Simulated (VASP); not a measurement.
Set up this calculation in VASP 6.6.1, as the native input.

- Task: relaxation of cell and atoms
- Functional: PBE
- Potentials or basis: VASP PAW PBE potentials, release 64 (Ca_sv, Al, O)
- Cutoff: 600 eV
- k mesh: 4 × 4 × 4
- Occupations: gaussian, width 0.1 eV
- Spin: no spin polarisation
- Dipole correction: no
- Further INCAR settings: ALGO = Normal; EDIFF = 1e-06; IBRION = 2; EDIFFG = -0.04; NSW = 90; ISIF = 3

The structure of CaAl4O lies in POSCAR:

```
CaAl4O
1.0
    0.0000000000      3.6744808100      3.6744808100
    3.6744808100      0.0000000000      3.6744808100
    3.6744808100      3.6744808100      0.0000000000
Ca Al O
1 4 1
Direct
    0.0000000000      0.0000000000      0.0000000000
    0.8706559800      0.3764480100      0.3764480100
    0.3764480100      0.3764480100      0.3764480100
    0.3764480100      0.8706559800      0.3764480100
    0.3764480100      0.3764480100      0.8706559800
    0.7500000000      0.7500000000      0.7500000000
```

One way to write it, as run:

INCAR

```
PREC     = Accurate       # precision mode
ENCUT    = 600            # plane-wave cutoff, eV
EDIFF    = 1E-6           # SCF threshold, eV
ISMEAR   = 0              # smearing method
SIGMA    = 0.1            # smearing width, eV
LREAL    = False          # projectors in reciprocal space
LASPH    = True           # aspherical terms in the spheres
NELM     = 100            # most SCF steps
ALGO     = Normal         # electronic algorithm
ISIF     = 3              # what is computed and relaxed
LWAVE    = False          # write WAVECAR
LCHARG   = False          # write CHGCAR
GGA      = PE             # functional
IBRION   = 2              # ionic algorithm
NSW      = 90             # ionic steps
EDIFFG   = -0.04          # ionic threshold
```

KPOINTS

```
Automatic mesh
0
Gamma
  4 4 4
```

Potentials or basis: VASP PAW PBE potentials, release 64 (Ca_sv, Al, O).

Launch:

```sh
$ cat potpaw_PBE.64/Ca_sv/POTCAR potpaw_PBE.64/Al/POTCAR potpaw_PBE.64/O/POTCAR > POTCAR
$ mpirun -np 1 vasp_std > vasp.out
```

It gave:

- Relaxed volume: 19.16 Å³/atom
- Relaxed cell: a = 5.458 Å, b = 5.458 Å, c = 5.458 Å, α = 60.00°, β = 60.00°, γ = 60.00°
- Space group after relaxing (to 0.05 Å): F-43m (No. 216)
- Energy gained by relaxing: 90.2 meV/atom
- Ionic steps: 5
- Pressure after relaxing: -0.1 GPa
- Largest force after relaxing: 0.018 eV/Å

Caveat: the k points lie up to 0.35 Å⁻¹ apart in the final cell; the volume moved by over 15 % at a fixed basis, so the end points are rough.

It took 47 s on 1 thread of Intel(R) Xeon(R) 6975P-C (Granite Rapids) (shared host), peak memory 0.26 GiB.

A closer look at the VASP input:

The output of the VASP run above holds a warning:

```
Your highest band is occupied at some k-points! Unless you are
performing a calculation for an insulator or semiconductor, without
unoccupied bands, you have included TOO FEW BANDS!! Please increase
the parameter NBANDS in file INCAR to ensure that the highest band
is unoccupied at all k-points. It is always recommended to include
a few unoccupied bands to accelerate the convergence of
molecular-dynamics runs (even for insulators or semiconductors),
since the presence of unoccupied bands improves wavefunction
prediction and helps to suppress 'band-crossings'.
```

With 18 bands the highest one wasn't always empty. A run without an empty band can't tell whether further states should be occupied, and if they should, its results are off.

So the calculation was run again with this line in the INCAR, and nothing else changed:

```
NBANDS = 26
```

The warning no longer appears.

|  | first run | second run |
| --- | --- | --- |
| relaxed volume per atom (Å³) | 19.16 | 19.17 |
| relaxed length of the first cell vector (Å) | 5.458 | 5.458 |

Here the values hardly move, which could only be known by checking.

Both runs used VASP 6.6.1, the later one in a build with local bug fixes. The second took 61 s on one core of an Intel Xeon 6975P-C, on a shared host.
